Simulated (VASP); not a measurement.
# InSe: formation energy of a vacancy on the Se site, part 2 of 7

Aim: the formation energy and local structure of a vacancy on the Se site in InSe. The start is a cell from a database of measured crystal structures.

VASP 6.6.1, plane waves and PAW; the level of theory is named at each step.

So far. Step 2 (The host at zero pressure): The run ended after 19 ionic steps, 1.943 eV below its first step, once forces and stress met EDIFFG = -0.02.

The database entry behind the starting cell differs from later determinations by our own check (c about 1.7 % long), so it need not match the best structure at ambient conditions.

## Step 3: Screening in the host

This step: PBE; plane waves and PAW (In, Se) (VASP 6.6.1).

Charged cells interact with their images through the host's screening, so the correction needs its dielectric constant.

INCAR reads:

```
SYSTEM = InSe
PREC = Accurate
ENCUT = 300
EDIFF = 1E-08
NELM = 120
ISMEAR = 0
SIGMA = 0.05
LREAL = .FALSE.
ALGO = Normal
GGA = PE
NBANDS = 26
LWAVE = .FALSE.
LCHARG = .FALSE.
KPAR = 4
LASPH = .TRUE.
LEPSILON = .TRUE.
IBRION = 8
NSW = 1
```

POSCAR reads:

```
InSe
1.0
    4.0527192663      0.0000000000      0.0000000000
   -2.0263596332      3.5097578390      0.0000000000
    0.0000000000      0.0000000000     17.3381553479
In Se
4 4
Direct
    0.6666666667      0.3333333333      0.8304221673
    0.3333333333      0.6666666667      0.3304221673
    0.6666666667      0.3333333333      0.6695778327
    0.3333333333      0.6666666667      0.1695778327
    0.6666666667      0.3333333333      0.4034787477
    0.3333333333      0.6666666667      0.9034787477
    0.6666666667      0.3333333333      0.0965212523
    0.3333333333      0.6666666667      0.5965212523
```

KPOINTS reads:

```
Automatic mesh
0
Gamma
6 6 2
0 0 0
```

Potentials, in the order of the species: In and Se (PBE family, release 64).

On the command line:

```
> mpirun -np 4 vasp_std
```

The log of the run:

```text
[banner, memory and clock lines left out]
running    4 mpi-ranks, on    1 nodes
 distrk:  each k-point on    1 cores,    4 groups
 distr:  one band on    1 cores,    1 groups

 POSCAR found type information on POSCAR InSe
 POSCAR found :  2 types and       8 ions
 LDA part: xc-table for (Slater+PW92), standard interpolation
 POSCAR, INCAR and KPOINTS ok, starting setup
 FFT: planning ... GRIDC
 FFT: planning ... GRID_SOFT
 FFT: planning ... GRID
 WAVECAR not read
 entering main loop
       N       E                     dE             d eps       ncg     rms          rms(c)
DAV:   1     0.141896359735E+03    0.14190E+03   -0.94997E+03   728   0.708E+02
DAV:   2    -0.152625959153E+02   -0.15716E+03   -0.15161E+03   932   0.147E+02
DAV:   3    -0.291595216562E+02   -0.13897E+02   -0.13801E+02   956   0.488E+01
DAV:   4    -0.293718614379E+02   -0.21234E+00   -0.21203E+00   866   0.686E+00
DAV:   5    -0.293757993154E+02   -0.39379E-02   -0.39345E-02   948   0.869E-01    0.936E+00
DAV:   6    -0.284918014082E+02    0.88400E+00   -0.14683E+00   792   0.456E+00    0.583E+00
DAV:   7    -0.283907842628E+02    0.10102E+00   -0.80308E-01   804   0.302E+00    0.129E+00
DAV:   8    -0.283751371983E+02    0.15647E-01   -0.71535E-02   840   0.112E+00    0.589E-01
DAV:   9    -0.283763000030E+02   -0.11628E-02   -0.12185E-02   846   0.500E-01    0.160E-01
DAV:  10    -0.283765388908E+02   -0.23889E-03   -0.45325E-04   952   0.862E-02    0.899E-02
DAV:  11    -0.283767032095E+02   -0.16432E-03   -0.26847E-04   778   0.785E-02    0.433E-02
DAV:  12    -0.283767077757E+02   -0.45662E-05   -0.95734E-06   966   0.131E-02    0.102E-02
DAV:  13    -0.283767135586E+02   -0.57829E-05   -0.10876E-05   764   0.144E-02    0.375E-03
DAV:  14    -0.283767132389E+02    0.31967E-06   -0.45048E-07   960   0.316E-03    0.243E-03
DAV:  15    -0.283767133553E+02   -0.11642E-06   -0.42575E-07   774   0.259E-03    0.807E-04
DAV:  16    -0.283767135308E+02   -0.17552E-06   -0.36801E-08   844   0.801E-04    0.176E-04
DAV:  17    -0.283767134875E+02    0.43286E-07   -0.21664E-09   446   0.218E-04    0.134E-04
DAV:  18    -0.283767135083E+02   -0.20791E-07   -0.15299E-09   412   0.167E-04    0.443E-05
DAV:  19    -0.283767135086E+02   -0.30786E-09   -0.16581E-10   408   0.667E-05
   1 F= -.28376714E+02 E0= -.28376714E+02  d E =-.509557E-13
 Linear response reoptimize wavefunctions to high precision
DAV:   1    -0.283767135094E+02   -0.77671E-09   -0.49767E-11   428   0.281E-05
DAV:   2    -0.283767135093E+02    0.11141E-09   -0.22026E-11   408   0.125E-05
DAV:   3    -0.283767135093E+02   -0.30468E-10   -0.78919E-12   412   0.459E-06
 Linear response G [H, r] |phi>, progress :
  Direction:   1
       N       E                     dE             d eps       ncg     rms
RMM:   1    -0.185159674739E+03   -0.18516E+03    0.16198E+02  1798   0.813E+01
 LRF_COMMUTATOR internal error: the vector H(1)-e(1) S(1) |phi(0)> is not orthog
 onal to |phi(0)> (-1.054481731826012E-004,-5.260128812557829E-014)
 LRF_COMMUTATOR internal error: the vector H(1)-e(1) S(1) |phi(0)> is not orthog
 onal to |phi(0)> (1.054482645740686E-004,9.993877470373946E-015)
RMM:   2    -0.148723441497E+03    0.36436E+02   -0.33220E+01  1206   0.224E+01
 LRF_COMMUTATOR internal error: the vector H(1)-e(1) S(1) |phi(0)> is not orthog
 onal to |phi(0)> (-1.054481732031196E-004,-1.146706427729294E-015)
 LRF_COMMUTATOR internal error: the vector H(1)-e(1) S(1) |phi(0)> is not orthog
 onal to |phi(0)> (1.054482647069640E-004,-1.050334407122488E-014)
RMM:   3    -0.149115374192E+03   -0.39193E+00   -0.10503E+00  1257   0.384E+00
RMM:   4    -0.149133731970E+03   -0.18358E-01   -0.31156E-02  1349   0.668E-01
RMM:   5    -0.149134329871E+03   -0.59790E-03   -0.16692E-03  1333   0.134E-01
RMM:   6    -0.149134369447E+03   -0.39576E-04   -0.20422E-04  1377   0.305E-02
RMM:   7    -0.149134371402E+03   -0.19553E-05   -0.12929E-04  1365   0.114E-02
RMM:   8    -0.149134371508E+03   -0.10578E-06   -0.11310E-04  1402   0.784E-03
RMM:   9    -0.149134371453E+03    0.54891E-07   -0.18053E-04  1316   0.730E-03
RMM:  10    -0.149134371804E+03   -0.35115E-06   -0.85143E-05  1193   0.722E-03
RMM:  11    -0.149134371258E+03    0.54647E-06   -0.34842E-04  1104   0.720E-03
 Linear response G [H, r] |phi>, progress :
  Direction:   2
       N       E                     dE             d eps       ncg     rms
RMM:   1    -0.208315567858E+03   -0.20832E+03   -0.10887E+02  1750   0.801E+01
RMM:   2    -0.173581020696E+03    0.34735E+02   -0.33912E+01  1224   0.222E+01
RMM:   3    -0.174110654927E+03   -0.52963E+00   -0.10260E+00  1251   0.378E+00
RMM:   4    -0.174133474316E+03   -0.22819E-01   -0.34630E-02  1347   0.680E-01
RMM:   5    -0.174134193168E+03   -0.71885E-03   -0.18528E-03  1335   0.138E-01
RMM:   6    -0.174134232698E+03   -0.39530E-04   -0.19255E-04  1390   0.317E-02
RMM:   7    -0.174134235146E+03   -0.24480E-05   -0.10807E-04  1352   0.117E-02
RMM:   8    -0.174134234976E+03    0.17062E-06   -0.94707E-05  1389   0.801E-03
RMM:   9    -0.174134235994E+03   -0.10181E-05   -0.79246E-05  1326   0.746E-03
RMM:  10    -0.174134236082E+03   -0.88001E-07    0.22068E-04  1184   0.739E-03
RMM:  11    -0.174134240039E+03   -0.39576E-05   -0.41356E-04  1079   0.738E-03
 Linear response G [H, r] |phi>, progress :
  Direction:   3
       N       E                     dE             d eps       ncg     rms
RMM:   1    -0.185488602264E+03   -0.18549E+03    0.22624E+02  1684   0.818E+01
RMM:   2    -0.160326098998E+03    0.25163E+02   -0.32900E+01  1213   0.208E+01
RMM:   3    -0.161108468875E+03   -0.78237E+00   -0.12414E+00  1226   0.375E+00
RMM:   4    -0.161129954049E+03   -0.21485E-01    0.16114E-01  1282   0.632E-01
RMM:   5    -0.161126782065E+03    0.31720E-02    0.24929E-01  1297   0.141E-01
RMM:   6    -0.161125560427E+03    0.12216E-02    0.26510E-01  1332   0.325E-02
RMM:   7    -0.161140269813E+03   -0.14709E-01    0.11820E-01  1298   0.124E-02
RMM:   8    -0.161139790453E+03    0.47936E-03    0.12294E-01  1301   0.818E-03
RMM:   9    -0.161115433018E+03    0.24357E-01    0.36673E-01  1255   0.753E-03
RMM:  10    -0.161133779487E+03   -0.18346E-01    0.18524E-01  1147   0.737E-03
RMM:  11    -0.161132897957E+03    0.88153E-03    0.19358E-01  1082   0.734E-03
RMM:  12    -0.161133058609E+03   -0.16065E-03    0.19298E-01  1003   0.734E-03
 Linear response to external field (no local field effect), progress :
  Direction:   1
       N       E                     dE             d eps       ncg     rms          rms(c)
RMM:   1    -0.424632827009E+01   -0.42463E+01   -0.20294E+01  1395   0.592E+00
RMM:   2    -0.463583323080E+01   -0.38950E+00   -0.18615E-01  1237   0.141E+00
[...]
RMM:   4    -0.952619338821E+01    0.12855E+00   -0.34656E-01  1227   0.157E+00    0.104E+00
RMM:   5    -0.962178939627E+01   -0.95596E-01   -0.12252E-01  1268   0.119E+00    0.365E-01
RMM:   6    -0.965062412859E+01   -0.28835E-01   -0.48829E-03  1201   0.320E-01    0.197E-01
RMM:   7    -0.967858995441E+01   -0.27966E-01   -0.52160E-04  1218   0.270E-01    0.652E-02
RMM:   8    -0.967925600448E+01   -0.66605E-03    0.55767E-03  1250   0.431E-02    0.319E-02
RMM:   9    -0.968099102102E+01   -0.17350E-02    0.75581E-03  1212   0.310E-02    0.500E-03
RMM:  10    -0.968104968845E+01   -0.58667E-04    0.58635E-03  1268   0.638E-03    0.335E-03
RMM:  11    -0.968100703560E+01    0.42653E-04    0.73954E-03  1160   0.627E-03    0.135E-03
RMM:  12    -0.968122558960E+01   -0.21855E-03    0.48475E-03  1268   0.147E-03    0.545E-04
RMM:  13    -0.968193916105E+01   -0.71357E-03   -0.23840E-03  1309   0.118E-03    0.146E-04
RMM:  14    -0.968187919355E+01    0.59967E-04   -0.17744E-03  1228   0.868E-04    0.492E-05
RMM:  15    -0.968187497332E+01    0.42202E-05   -0.17431E-03  1131   0.845E-04    0.157E-05
RMM:  16    -0.968189496773E+01   -0.19994E-04   -0.19420E-03   887   0.831E-04    0.526E-06
 change of polarisation eV/A/(eV/A) component  3 :    -0.000    -0.000    18.524
 dielectric tensor                  component  3 :    -0.000    -0.000    14.592
 Linear response DOF=           4
 Linear response progress:
  Degree of freedom:   1/  4
       N       E                     dE             d eps       ncg     rms          rms(c)
RMM:   1    -0.716601167540E-02   -0.71660E-02   -0.58076E-03  4022   0.437E-01
RMM:   2    -0.668903674815E-02    0.47697E-03   -0.69301E-04  3619   0.100E-01    0.631E-02
RMM:   3    -0.658690578957E-02    0.10213E-03   -0.44799E-05  3669   0.191E-02    0.365E-02
RMM:   4    -0.648117535131E-02    0.10573E-03   -0.42100E-05  3522   0.202E-02    0.423E-03
RMM:   5    -0.647615743010E-02    0.50179E-05    0.22214E-06  3734   0.357E-03    0.173E-03
RMM:   6    -0.647554303542E-02    0.61439E-06    0.18694E-06  3643   0.135E-03    0.223E-04
RMM:   7    -0.647566307022E-02   -0.12003E-06    0.31861E-07  3797   0.205E-04    0.106E-04
RMM:   8    -0.647553635829E-02    0.12671E-06    0.24358E-07  3643   0.193E-04    0.311E-05
RMM:   9    -0.647550451387E-02    0.31844E-07    0.14217E-07  4008   0.481E-05    0.130E-05
RMM:  10    -0.647552719213E-02   -0.22678E-07    0.14478E-08  3745   0.463E-05    0.392E-06
RMM:  11    -0.647552622877E-02    0.96336E-09    0.11931E-08  3962   0.312E-05    0.131E-06
 first order change of Fermi-energy   0.50898E-05
 force on displaced ion       1 direction 1 :  -5.419  -0.001   0.000
 Born effective charge ion    1 direction 1 :   2.460   0.000  -0.000
 Linear response progress:
  Degree of freedom:   2/  4
       N       E                     dE             d eps       ncg     rms          rms(c)
RMM:   1    -0.152617162272E-01   -0.15262E-01   -0.72069E-03  1687   0.466E-01
RMM:   2    -0.135707700188E-01    0.16909E-02   -0.13332E-03  1183   0.126E-01    0.835E-02
RMM:   3    -0.132421772664E-01    0.32859E-03   -0.55357E-04  1261   0.356E-02    0.546E-02
RMM:   4    -0.129803754643E-01    0.26180E-03   -0.28210E-04  1254   0.363E-02    0.202E-02
RMM:   5    -0.129114052749E-01    0.68970E-04   -0.13109E-04  1279   0.178E-02    0.858E-03
RMM:   6    -0.129057117349E-01    0.56935E-05   -0.64574E-05  1247   0.527E-03    0.251E-03
RMM:   7    -0.129036332258E-01    0.20785E-05   -0.26085E-05  1290   0.162E-03    0.933E-04
RMM:   8    -0.129035330611E-01    0.10016E-06   -0.13453E-05  1180   0.109E-03    0.240E-04
RMM:   9    -0.129022047590E-01    0.13283E-05   -0.18785E-06  1327   0.182E-04    0.995E-05
RMM:  10    -0.129021204081E-01    0.84351E-07   -0.11005E-06  1187   0.187E-04    0.367E-05
RMM:  11    -0.129020744318E-01    0.45976E-07   -0.71782E-07  1367   0.577E-05    0.133E-05
RMM:  12    -0.129020202094E-01    0.54222E-07   -0.11525E-07  1310   0.411E-05    0.540E-06
RMM:  13    -0.129019906974E-01    0.29512E-07    0.22213E-07  1363   0.363E-05    0.296E-06
RMM:  14    -0.129019709362E-01    0.19761E-07    0.38249E-07  1349   0.337E-05    0.595E-07
RMM:  15    -0.129019615273E-01    0.94089E-08    0.45074E-07  1253   0.329E-05    0.275E-07
RMM:  16    -0.129019609155E-01    0.61180E-09    0.45639E-07  1044   0.326E-05    0.142E-07
RMM:  17    -0.129019603934E-01    0.52210E-09    0.46458E-07   975   0.326E-05    0.430E-08
 first order change of Fermi-energy   0.16059E+00
 force on displaced ion       1 direction 3 :   0.000  -0.000 -11.492
 Born effective charge ion    1 direction 3 :  -0.000   0.000   0.947
 Linear response progress:
  Degree of freedom:   3/  4
       N       E                     dE             d eps       ncg     rms          rms(c)
RMM:   1    -0.799047187279E-01   -0.79905E-01    0.93914E-02  4477   0.123E+00
RMM:   2    -0.802216901112E-01   -0.31697E-03   -0.24510E-03  3464   0.195E-01    0.842E-02
RMM:   3    -0.804297121201E-01   -0.20802E-03   -0.13436E-04  3734   0.387E-02    0.480E-02
RMM:   4    -0.807221484709E-01   -0.29244E-03   -0.59064E-05  3628   0.283E-02    0.626E-03
RMM:   5    -0.807126831908E-01    0.94653E-05   -0.22895E-06  3806   0.541E-03    0.295E-03
RMM:   6    -0.807047332535E-01    0.79499E-05   -0.29927E-07  3665   0.129E-03    0.109E-03
RMM:   7    -0.807127000134E-01   -0.79668E-05    0.64724E-08  3444   0.860E-04    0.405E-04
RMM:   8    -0.807128479645E-01   -0.14795E-06    0.52451E-08  3829   0.336E-04    0.517E-05
RMM:   9    -0.807123336267E-01    0.51434E-06    0.77849E-08  3743   0.180E-04    0.254E-05
RMM:  10    -0.807126857696E-01   -0.35214E-06   -0.38685E-08  3907   0.131E-04    0.835E-06
RMM:  11    -0.807127013196E-01   -0.15550E-07    0.49585E-08  4103   0.116E-04    0.217E-06
RMM:  12    -0.807127187930E-01   -0.17473E-07    0.15760E-08  4208   0.111E-04    0.848E-07
RMM:  13    -0.807127124352E-01    0.63578E-08    0.15230E-08  3927   0.110E-04    0.100E-06
 first order change of Fermi-energy  -0.21309E-04
 force on displaced ion       5 direction 1 :  -5.601  -0.002   0.000
 Born effective charge ion    5 direction 1 :  -2.586   0.000   0.000
 Linear response progress:
  Degree of freedom:   4/  4
       N       E                     dE             d eps       ncg     rms          rms(c)
RMM:   1    -0.108046448670E+00   -0.10805E+00    0.87179E-02  1484   0.121E+00
RMM:   2    -0.106578185386E+00    0.14683E-02   -0.21319E-03  1150   0.190E-01    0.875E-02
RMM:   3    -0.106440494192E+00    0.13769E-03   -0.14903E-04  1234   0.417E-02    0.506E-02
RMM:   4    -0.106415427343E+00    0.25067E-04   -0.13886E-04  1253   0.271E-02    0.217E-02
RMM:   5    -0.106413603808E+00    0.18235E-05   -0.52856E-05  1279   0.145E-02    0.812E-03
RMM:   6    -0.106405049414E+00    0.85544E-05   -0.32340E-06  1234   0.422E-03    0.275E-03
RMM:   7    -0.106406034865E+00   -0.98545E-06    0.93438E-07  1278   0.165E-03    0.714E-04
RMM:   8    -0.106407988235E+00   -0.19534E-05   -0.10711E-06  1250   0.663E-04    0.289E-04
RMM:   9    -0.106409065261E+00   -0.10770E-05   -0.47765E-07  1267   0.373E-04    0.870E-05
RMM:  10    -0.106409376222E+00   -0.31096E-06    0.56982E-07  1269   0.230E-04    0.390E-05
RMM:  11    -0.106409365255E+00    0.10968E-07    0.10251E-06  1355   0.129E-04    0.142E-05
RMM:  12    -0.106409453045E+00   -0.87790E-07    0.56569E-07  1335   0.119E-04    0.454E-06
RMM:  13    -0.106409445099E+00    0.79458E-08    0.10002E-06  1443   0.112E-04    0.191E-06
RMM:  14    -0.106409457489E+00   -0.12390E-07    0.79961E-07  1406   0.110E-04    0.808E-07
RMM:  15    -0.106409448172E+00    0.93168E-08    0.92417E-07  1251   0.109E-04    0.472E-07
RMM:  16    -0.106409445665E+00    0.25065E-08    0.89203E-07  1128   0.109E-04    0.186E-07
RMM:  17    -0.106409442356E+00    0.33098E-08    0.97437E-07  1046   0.109E-04    0.620E-08
 first order change of Fermi-energy  -0.42514E+00
 force on displaced ion       5 direction 3 :  -0.000  -0.000  -6.820
 Born effective charge ion    5 direction 3 :  -0.000   0.000  -1.031
 Born effective charges drift removed
 Linear response finished
```

It took 3.8 min on 4 MPI ranks of AMD EPYC 9R45, shared host; peak memory 1.8 GiB; 15 min of CPU time.

## A fault in the set-up: too coarse a k mesh for the dielectric tensor

The dielectric tensor of the dielectric run in step 3 comes from a 6×6×2 mesh. It converges far more slowly with the k mesh than the energy does, because the transitions with the least energy weigh most and often lie in a small part of the zone. VASP doesn't warn of that, so only denser meshes can show it.

The rerun has a denser mesh (without the modes, to save time). Changes to INCAR:

```diff
-IBRION = 8
-NSW = 1
```

KPOINTS:

```
Automatic mesh
0
Gamma
24 24 8
0 0 0
```

VASP rounds the bands to 28 for these ranks. Before and after:

| run | k mesh | ε∞ zz | wall time |
| --- | --- | --- | --- |
| first run | 6×6×2 | 14.592 | 3.8 min |
| the same again | 6×6×2 | 14.592 | 4.1 min |
| test | 9×9×3 | 8.951 | 2.6 min |
| test | 12×12×4 | 7.739 | 5.1 min |
| test | 18×18×6 | 7.262 | 13 min |
| rerun | 24×24×8 | 7.196 | 28 min |

The last two rows agree within 0.067 in ε∞, so these results are converged in this setting to about that. The first run was on 4 MPI ranks of AMD EPYC 9R45 (Zen 5), shared host. The new runs used another build of VASP 6.6.1, on 16 MPI ranks of AMD EPYC (Zen 3) in a virtual machine, shared host.

ε∞ zz goes from 14.592 to 7.196 (-50.7 %). The new values replace the first ones. The other numbers above are still those of the first settings.

(Part 2 of 7 ends here.)

[Lines on the potential files, build, host, timing and source positions are cut from VASP's logs without a mark.]

[Logs are printed without paths, hosts, clocks, repeated set-up lines and the standing remarks that a program may print on its own settings, such as how far it seeks lower states.]

[Hosts, paths, dates, database ids (printed as entryN), source tags and the programs' standing remarks are cut or masked in the printed files.]

[In band tables of VASP the shares of atoms and orbitals are scaled to a sum of 1 inside the atoms' spheres.]

[Runs that stopped without an error message from VASP are left out.]
